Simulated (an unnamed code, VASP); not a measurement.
## Ba3Sn: VASP beside the unnamed code

One calculation is typed for both programs; each brings its own data sets. How far apart do they land? The cell is invented: As first built, before any earlier steps moved the atoms or strained the cell (in the runner's words): it takes the Ca3Sn structure with some of its atoms replaced by other elements, volume scaled by an estimate. It may not be a known or stable phase. The cell is taken from a series of VASP runs on this material, whose earlier steps may have relaxed, scaled or displaced it; both programs get it as it stands. Valence electrons are named where the data sets of a main pair hold unlike numbers.

Method: plane waves, with VASP 6.6.1 beside it; PBE, in the unnamed code.

## 1. The starting structure

The structure is cubic, space group Pm-3m (No. 221). The conventional cell has a = 5.613 Å, b = 5.613 Å, c = 5.613 Å, α = 90.00°, β = 90.00°, γ = 90.00°. Nearest to Ba lie 8 Ba at 3.97 Å and 4 Sn at 3.97 Å. Nearest to Sn lie 12 Ba at 3.97 Å. As first built, before any earlier steps moved the atoms or strained the cell (in the runner's words): sites of the Ca3Sn structure (space group 221) filled with other elements, volume scaled by an estimate. Farther neighbours are not listed.

Structure file:

```xyz
4
Lattice="5.6132 0.0000 0.0000 0.0000 5.6132 0.0000 0.0000 0.0000 5.6132" Properties=species:S:1:pos:R:3 pbc="T T T"
Ba    0.0000    2.8066    2.8066
Ba    2.8066    0.0000    2.8066
Ba    2.8066    2.8066    0.0000
Sn    0.0000    0.0000    0.0000
```

## 2. VASP: single point, PBE

A single point takes one fixed geometry, so differences don't come from the geometry; what else differs is listed under the comparison.

Lines of VASP's logs that name or quote its potential files are left out.

Input file INCAR:

```
SYSTEM = Ba3Sn
PREC = Accurate
ENCUT = 400
EDIFF = 1E-06
NELM = 100
ISMEAR = -1
SIGMA = 0.05
LREAL = .FALSE.
ALGO = Normal
GGA = PE
LORBIT = 11
LWAVE = .FALSE.
LCHARG = .FALSE.
KPAR = 2
ISIF = 2
```

Input file POSCAR:

```
Ba3Sn
1.0
    5.6131968006      0.0000000000      0.0000000000
    0.0000000000      5.6131968006      0.0000000000
    0.0000000000      0.0000000000      5.6131968006
Ba Sn
3 1
Direct
    0.0000000000      0.5000000000      0.5000000000
    0.5000000000      0.0000000000      0.5000000000
    0.5000000000      0.5000000000      0.0000000000
    0.0000000000      0.0000000000      0.0000000000
```

Input file KPOINTS:

```
Automatic mesh
0
Gamma
4 4 4
0 0 0
```

PAW data sets: Ba_sv and Sn_d (PBE family, release 64).

The run is started by

```console
$ mpirun -np 2 vasp_std
```

Numbers of over 12 decimals in the logs are rounded to 6 here.

The log of the run:

```text
[banner, memory and clock lines left out]
running    2 mpi-ranks, on    1 nodes
 distrk:  each k-point on    1 cores,    2 groups
 distr:  one band on    1 cores,    1 groups

 POSCAR found type information on POSCAR BaSn
 POSCAR found :  2 types and       4 ions
 LDA part: xc-table for (Slater+PW92), standard interpolation
 POSCAR, INCAR and KPOINTS ok, starting setup
 FFT: planning ... GRIDC
 FFT: planning ... GRID_SOFT
 FFT: planning ... GRID
 WAVECAR not read
 entering main loop
       N       E                     dE             d eps       ncg     rms          rms(c)
DAV:   1     0.383951000906E+03    0.38395E+03   -0.16920E+04   528   0.135E+03
DAV:   2     0.285025228409E+02   -0.35545E+03   -0.34822E+03   690   0.337E+02
DAV:   3    -0.831869063815E+01   -0.36821E+02   -0.35753E+02   672   0.118E+02
DAV:   4    -0.109642935269E+02   -0.26456E+01   -0.26171E+01   832   0.287E+01
DAV:   5    -0.110481223055E+02   -0.83829E-01   -0.83047E-01   742   0.386E+00    0.481E+00
DAV:   6    -0.109533325573E+02    0.94790E-01   -0.24208E-01   744   0.245E+00    0.279E+00
DAV:   7    -0.109313007615E+02    0.22032E-01   -0.13550E-01   644   0.262E+00    0.446E-01
DAV:   8    -0.109334856726E+02   -0.21849E-02   -0.70926E-03   768   0.405E-01    0.126E-01
DAV:   9    -0.109340024329E+02   -0.51676E-03   -0.10045E-03   654   0.225E-01    0.325E-02
DAV:  10    -0.109340881133E+02   -0.85680E-04   -0.16522E-04   772   0.598E-02    0.114E-02
DAV:  11    -0.109340902263E+02   -0.21131E-05   -0.22415E-05   664   0.231E-02    0.336E-03
DAV:  12    -0.109340895211E+02    0.70521E-06   -0.41629E-06   476   0.511E-03
|                                                                             |
|               ----> ADVICE to this user running VASP <----                  |
|                                                                             |
|     Your highest band is occupied at some k-points! Unless you are          |
|     performing a calculation for an insulator or semiconductor, without     |
|     unoccupied bands, you have included TOO FEW BANDS!! Please increase     |
|     the parameter NBANDS in file INCAR to ensure that the highest band      |
|     is unoccupied at all k-points. It is always recommended to include      |
|     a few unoccupied bands to accelerate the convergence of                 |
|     molecular-dynamics runs (even for insulators or semiconductors),        |
|     since the presence of unoccupied bands improves wavefunction            |
|     prediction and helps to suppress 'band-crossings'.                      |
|                                                                             |

   1 F= -.10934090E+02 E0= -.10928420E+02  d E =-.113381E-01
```

From OUTCAR (step 2):

```text
ion  position               nearest neighbor table
   1  0.000  0.500  0.500-   2 3.97   3 3.97   4 3.97   3 3.97   4 3.97   2 3.97   4 3.97   4 3.97
                             2 3.97   3 3.97   3 3.97   2 3.97
   2  0.500  0.000  0.500-   1 3.97   3 3.97   4 3.97   3 3.97   4 3.97   1 3.97   3 3.97   3 3.97
                             1 3.97   4 3.97   4 3.97   1 3.97
   3  0.500  0.500  0.000-   1 3.97   2 3.97   4 3.97   1 3.97   2 3.97   2 3.97   4 3.97   2 3.97
                             1 3.97   4 3.97   1 3.97   4 3.97
   4  0.000  0.000  0.000-   1 3.97   2 3.97   3 3.97   1 3.97   2 3.97   1 3.97   3 3.97   1 3.97
                             2 3.97   3 3.97   2 3.97   3 3.97

  LATTYP: Found a simple cubic cell.
 ALAT       =     5.6131968006

 Subroutine GETGRP returns: Found 48 space group operations
 (whereof 48 operations were pure point group operations)

The static configuration has the point symmetry O_h .

 Found     10 irreducible k-points:

   k-points           NKPTS =     10   k-points in BZ     NKDIM =     10   number of bands    NBANDS=     26

   dimension x,y,z NGX =    40 NGY =   40 NGZ =   40
   dimension x,y,z NGXF=    80 NGYF=   80 NGZF=   80

   ENCUT  =  400.0 eV  29.40 Ry    5.42 a.u.   9.15  9.15  9.15*2*pi/ulx,y,z

   NELECT =      44.0000    total number of electrons

 k-points in reciprocal lattice and weights: Automatic mesh
   0.00000000  0.00000000  0.00000000       0.016
   0.25000000  0.00000000  0.00000000       0.094
   0.50000000  0.00000000  0.00000000       0.047
   0.25000000  0.25000000  0.00000000       0.188
   0.50000000  0.25000000  0.00000000       0.188
   0.50000000  0.50000000  0.00000000       0.047
   0.25000000  0.25000000  0.25000000       0.125
   0.50000000  0.25000000  0.25000000       0.188
   0.50000000  0.50000000  0.25000000       0.094
   0.50000000  0.50000000  0.50000000       0.016

 average (electrostatic) potential at core
       1 -37.5714       2 -37.5714       3 -37.5714       4-102.9592

 E-fermi :   3.2584

 k-point     1 :       0.0000    0.0000    0.0000
  band No.  band energies     occupation
    ...
     20       2.9737      1.99328
     21       2.9737      1.99328
     22       3.2274      1.30056
     23       3.2274      1.30056
     24       3.2274      1.30042
     25       3.4497      0.04265
     26       3.4497      0.04265

 k-point     2 :       0.2500    0.0000    0.0000
  band No.  band energies     occupation
    ...
     18      -3.1695      2.00000
     19       1.4883      2.00000
     20       2.0740      2.00000
     21       2.7365      1.99994
     22       2.7365      1.99994
     23       3.3957      0.12054
     24       3.4644      0.03197
     25       3.9636      0.00000
     26       4.1680      0.00000

 k-point     3 :       0.5000    0.0000    0.0000
  band No.  band energies     occupation
    ...
     18      -2.9456      2.00000
     19       0.9783      2.00000
     20       2.4961      2.00000
     21       2.4961      2.00000
     22       2.5475      2.00000
     23       3.6291      0.00120
     24       4.2674      0.00000
     25       5.0739      0.00000
     26       5.1040      0.00000

  Total       -0.0069628     -0.0069628     -0.0069628      0.0000000      0.0000000      0.0000000
  in kB       -0.0630758     -0.0630758     -0.0630758      0.0000000      0.0000000      0.0000000
  external PRESSURE =      -0.0630758 kB  Pullay stress =       0.0000000 kB

  energy-cutoff  :      400.00
  volume of cell :      176.86
      direct lattice vectors                 reciprocal lattice vectors
     5.613196801  0.000000000  0.000000000     0.178151602  0.000000000  0.000000000
     0.000000000  5.613196801  0.000000000     0.000000000  0.178151602  0.000000000
     0.000000000  0.000000000  5.613196801     0.000000000  0.000000000  0.178151602

 POSITION                                       TOTAL-FORCE (eV/Angst)
 -----------------------------------------------------------------------------------
      0.00000      2.80660      2.80660         0.000000      0.000000      0.000000
      2.80660      0.00000      2.80660         0.000000      0.000000      0.000000
      2.80660      2.80660      0.00000         0.000000      0.000000      0.000000
      0.00000      0.00000      0.00000         0.000000      0.000000      0.000000
 -----------------------------------------------------------------------------------
    total drift:                               -0.000000     -0.000000     -0.000000

  FREE ENERGIE OF THE ION-ELECTRON SYSTEM (eV)
  ---------------------------------------------------
  free  energy   TOTEN  =       -10.9340895211 eV

  energy  without entropy=      -10.9227514088  energy(sigma->0) =      -10.92842046

 total charge
# of ion       s       p       d       tot
------------------------------------------
    1        2.047   5.551   0.366   7.964
    2        2.047   5.551   0.366   7.964
    3        2.047   5.551   0.366   7.964
    4        1.156   1.113   9.916  12.185
--------------------------------------------------
tot          7.296  17.765  11.014  36.075

[... 3 further parts left out ...]
```

The k-mesh is coarse for a metal. Harder data sets than Ba_sv exist (the GW ones), and pressures, volumes and forces can shift noticeably with them.

## 3. The unnamed code: single point, PBE

The unnamed code runs on its default PAW (the set named soft_2) files.

The same cell, functional, mesh and smearing now go to the unnamed code, which takes its cutoff from its data sets.

Input file input.yaml:

```yaml
crystal:
  lattice:
    - [5.6131968006, 0.0, 0.0]
    - [0.0, 5.6131968006, 0.0]
    - [0.0, 0.0, 5.6131968006]
  atoms:
    - { symbol: Ba, position: [0.0, 0.5, 0.5] }
    - { symbol: Ba, position: [0.5, 0.0, 0.5] }
    - { symbol: Ba, position: [0.5, 0.5, 0.0] }
    - { symbol: Sn, position: [0.0, 0.0, 0.0] }
hamiltonian:
  xc: pbe
  pseudopotentials: { kind: paw }
kpoints:
  mp_grid: { grid: [4, 4, 4] }
scf:
  occupations: { method: fermi_dirac, width: 0.05 }
  n_extra_bands: 5
output:
  forces: true
  stress: true
  eigenvalues: true
  write_density: true
  write_potential: true
  elf: true
  volumetric_format: npy
```

The run is started by

```console
$ dft run input.yaml --threads 2 --pin off --max-ram 4608MiB --backend cpu --events-out ev --progress --plain --runs-dir out
```

The log of the run:

```text
scf.n_extra_bands = 5 over 22 filled bands (N_el = 44.0): the run solves 27 bands
Engine: dft, aarch64-unknown-linux-gnu
Pseudopotentials: kind: paw
Pseudopotential: Ba, paw, valence charge 10, recommended cutoff 420 eV (normal), Ba.paw
Pseudopotential: Sn, paw, valence charge 14, recommended cutoff 420 eV (normal), Sn.paw
Functional definition: PBE
  parameter kappa = 0.804
  parameter beta = 0.066725
  exchange = pbe_x(kappa = kappa, mu = beta*pi^2/3)
  correlation = pbe_c(beta = beta)
Crystal: 4 atoms, lattice volume = 176.860 Å³
Basis set: ecut = 420 eV, 3407 PW (Γ), exchange–correlation on 80×80×80 points (8 copies of the dense FFT grid, shifted against one another)
Bands: 27, of which v1, the nominal top of the filled ones, is band 22 counted from 1 (21 counted from 0)
Symmetry: 48 space group operations
Space group: Pm-3m (ITA 221), of the structure as read, at distance tolerance 5.6e-5 Å
k-points: 10 of 64
Non-local potential: Ba, projectors of the file, l = 0: 3, l = 1: 2, l = 2: 2, l = 3: 2
Non-local potential: Sn, projectors of the file, l = 0: 2, l = 1: 2, l = 2: 2, l = 3: 2
PAW form: soft (Blöchl's): semilocal exchange-correlation on the pseudo side does not see the compensation charge
PAW one-centre angular grid: Ba, 194 points (default); XC on 64 Gauss nodes
PAW one-centre angular grid: Sn, 590 points (default); XC on 64 Gauss nodes
Initial density: superposition of atomic densities (neutral atoms: chi_scale 0, normalization atom), corrected by the library's trained network
Initial wavefunctions: pseudopotential atomic-orbital guess
Functional: x = pbe(κ = 0.804, μ = 0.219515), c = pbe(β = 0.066725)
SCF iter   1: F=—  HF=-23874.271503 eV  |F-HF|=—  |Δ(HF+E_count)|=         —  Δρ=1.11e-3  dr2=4.03e-3  ethr=1.77e-3  ⟨swp⟩=10.2  Hψ=1495  notcnv=0
preconditioner: auto → Resta (q_TF=auto, 2.164 Å⁻¹)  ε∞=2.9  [insulator: Δε(μ)=0.157 eV  Ē_g=10.657 eV  σ=0.050 eV  W_gap=0.53  n_scr=26 (ndim 8)  ℏωp=14.8 eV  f_vac=0.000  D(μ)=1.08/eV (n_scr^D=0)  ε∞_Penn≈2.9]
SCF iter   2: F=—  HF=-23874.271229 eV  |F-HF|=—  |Δ(HF+E_count)|=   2.74e-4  Δρ=6.46e-4  dr2=1.31e-3  ethr=9.15e-6  ⟨swp⟩=2.8  Hψ=558  notcnv=0
SCF iter   3: F=—  HF=-23874.271256 eV  |F-HF|=—  |Δ(HF+E_count)|=   2.64e-5  Δρ=1.19e-4  dr2=5.58e-5  ethr=2.99e-6  ⟨swp⟩=2.2  Hψ=356  notcnv=0
SCF iter   4: F=—  HF=-23874.271263 eV  |F-HF|=—  |Δ(HF+E_count)|=   7.00e-6  Δρ=3.97e-5  dr2=7.13e-6  ethr=1.27e-7  ⟨swp⟩=2.5  Hψ=445  notcnv=0
SCF iter   5: F=—  HF=-23874.271262 eV  |F-HF|=—  |Δ(HF+E_count)|=   8.89e-7  Δρ=1.38e-5  dr2=9.31e-7  ethr=1.62e-8  ⟨swp⟩=2.0  Hψ=469  notcnv=0
SCF iter   6: F=-23874.271262 eV  HF=-23874.271262 eV  |F-HF|=2.35e-8  |Δ(HF+E_count)|=   8.72e-8  Δρ=4.12e-6  dr2=3.93e-8  ethr=2.27e-10  ⟨swp⟩=10.2  Hψ=2498  notcnv=0
SCF 1 converged in 6 iterations: F = -23874.271262 eV  dr2 = 3.93e-8
  greatest PAW one-centre occupation: 0.990 electrons in one spin orbital (limit 2), on the Sn atom at site 3 (counted from 0), in its partial waves of l = 2
SCF converged after 6 iterations
Free energy (F): -23874.271262 eV
Harris-Foulkes:  -23874.271262 eV  (|F-HF|=2.35e-8)
Internal energy: -23874.259480 eV  (E = F + TS)
E sigma→0 (E₀):  -23874.265371 eV
Entropy (-TS):   -0.011782 eV (-2.945 meV/atom)
Fermi energy:    8.149852 eV
--- Per-component energies (eV) ---
  E_band       = -288.824673
  E_kinetic    = 690.369690
  E_local      = -2092.842139  (includes V_loc(G=0)·N_el)
  E_nonlocal   = 139.338262
  E_hartree    = 970.096688
  E_xc         = -884.735492
  E_vxc        = -500.617506  (∫ρ·V_xc dr)
  E_paw        = -19815.464773  (= ΣΔE_a)
  E_vpaw       = -465.275753  (= ΣTr[D̂ρ^β])
  E_aug_tail   = -0.000006  (compensation charges beyond the density's cutoff)
  E_ewald      = -2881.021710
  E_smearing   = -0.011782  (= −TS)
  E_closure    = 0.000000  (closes the sum)
  Σ components = -23874.271262   (vs F -23874.271262, Δ=0.00e0)
--- Forces (eV/Å), atoms counted from 1 ---
  atom   1  Ba     0.00000000    -0.00000000    -0.00000000
  atom   2  Ba     0.00000000    -0.00000000    -0.00000000
  atom   3  Ba     0.00000000    -0.00000000     0.00000000
  atom   4  Sn    -0.00000000     0.00000000     0.00000000
  max |Σ_I F_I| component: 1.24e-29 eV/Å
--- Stress (GPa, compression-positive) ---
       -0.235633       0.000000       0.000000
        0.000000      -0.235633      -0.000000
        0.000000      -0.000000      -0.235633
  P = ⅓ Tr σ = -0.2356 GPa (-2.356 kbar)
--- Band table (eV; the first three rows and the last of 10) ---
  k-point 0: bands = [... 18 lower, 6.2047, 7.8767, 7.8767, 8.1320, 8.1320, 8.1320, 8.2950, 8.2950, ... 1 higher]
  k-point 1: bands = [... 18 lower, 6.3881, 6.9687, 7.6206, 7.6206, 8.2899, 8.3569, 8.8310, 9.0371, ... 1 higher]
  k-point 2: bands = [... 18 lower, 5.8813, 7.3840, 7.3840, 7.4384, 8.5092, 9.1443, 9.8868, 9.9398, ... 1 higher]
  k-point 9: bands = [... 18 lower, 7.5811, 7.5811, 7.5811, 7.6987, 7.6987, 7.6987, 10.0751, 10.0751, ... 1 higher]
```

Wall time 5.1 s (2 threads of Arm Neoverse N1, shared host); peak memory 0.43 GiB.

In the SCF lines HF is the Harris–Foulkes energy and dr2 the Hartree energy of the density residual, in eV; the loop may stop once dr2 is under the threshold and the program's other checks hold. Hψ counts applications of the Hamiltonian.

The run ends at a pressure of -0.24 GPa.

## 4. Side by side

Known differences besides the potentials themselves: the cutoff is 420 eV in the unnamed code and 400 eV in VASP; VASP leaves aspherical gradient terms in its spheres out (LASPH is not set), the unnamed code keeps them. Total energies have different zeros and are not compared.

Compared:

```tsv
quantity	unnamed code	VASP	difference
pressure (GPa)	-0.24	-0.01	-0.23
```

## 5. Results

| Property | Result |
| --- | --- |
| difference in pressure (single point, PBE) | -0.23 GPa |

In words: The difference in pressure is -0.23 GPa (single point, PBE), within the 1 GPa picked in this series as the mark of a large difference. Such differences can come from data sets, numerical settings and the points named under the comparisons, not from the functional's error against experiment.

## Rerun: too few bands

The log of VASP's single point in step 2 has this warning:

```text
 -----------------------------------------------------------------------------
|                                                                             |
|               ----> ADVICE to this user running VASP <----                  |
|                                                                             |
|     Your highest band is occupied at some k-points! Unless you are          |
|     performing a calculation for an insulator or semiconductor, without     |
|     unoccupied bands, you have included TOO FEW BANDS!! Please increase     |
|     the parameter NBANDS in file INCAR to ensure that the highest band      |
|     is unoccupied at all k-points. It is always recommended to include      |
|     a few unoccupied bands to accelerate the convergence of                 |
|     molecular-dynamics runs (even for insulators or semiconductors),        |
|     since the presence of unoccupied bands improves wavefunction            |
|     prediction and helps to suppress 'band-crossings'.                      |
|                                                                             |
 -----------------------------------------------------------------------------
```

With 26 bands, the top one holds electrons at some k points. With no empty band above it, the run can't tell whether further states should hold some too. If they should, the Fermi level and all that follows from it are off.

The rerun has more bands. Changes to INCAR:

```diff
+NBANDS = 48
```

Started by `mpirun -np 2 vasp_std`, it ends with:

```text
DAV:  10    -0.109341238606E+02   -0.16944E-03   -0.14761E-04  1160   0.449E-02    0.113E-02
DAV:  11    -0.109341236975E+02    0.16308E-06   -0.12082E-05  1200   0.176E-02    0.472E-03
DAV:  12    -0.109341232444E+02    0.45313E-06   -0.78813E-07   960   0.305E-03
   1 F= -.10934123E+02 E0= -.10928377E+02  d E =-.114915E-01
```

The runs side by side:

| run | bands | energy (eV) | Fermi energy (eV) |
| --- | --- | --- | --- |
| first run | 26 | -10.9284 | 3.258 |
| the same again | 26 | -10.9284 | 3.258 |
| test | 40 | -10.9284 | 3.258 |
| rerun | 48 | -10.9284 | 3.258 |

The last two rows agree within 0.001 eV, so these results are converged in this setting to about that. The warning on the bands is gone from the rerun's log. The first run was on 2 MPI ranks of AMD EPYC 7R43 (Zen 3), shared host. The new runs used another build of VASP 6.6.1, on 2 MPI ranks of AMD EPYC (Zen 3) in a virtual machine, shared host.

The tabulated results hardly change.

[Lines on the potential files, build, host, timing and source positions are cut from VASP's logs without a mark.]

[Logs are printed without paths, hosts, clocks, repeated set-up lines and the standing remarks that a program may print on its own settings, such as how far it seeks lower states.]

[Hosts, paths, dates, database ids (printed as entryN), source tags and the programs' standing remarks are cut or masked in the printed files.]

[VASP runs that did not converge can be left out without a line of their own.]
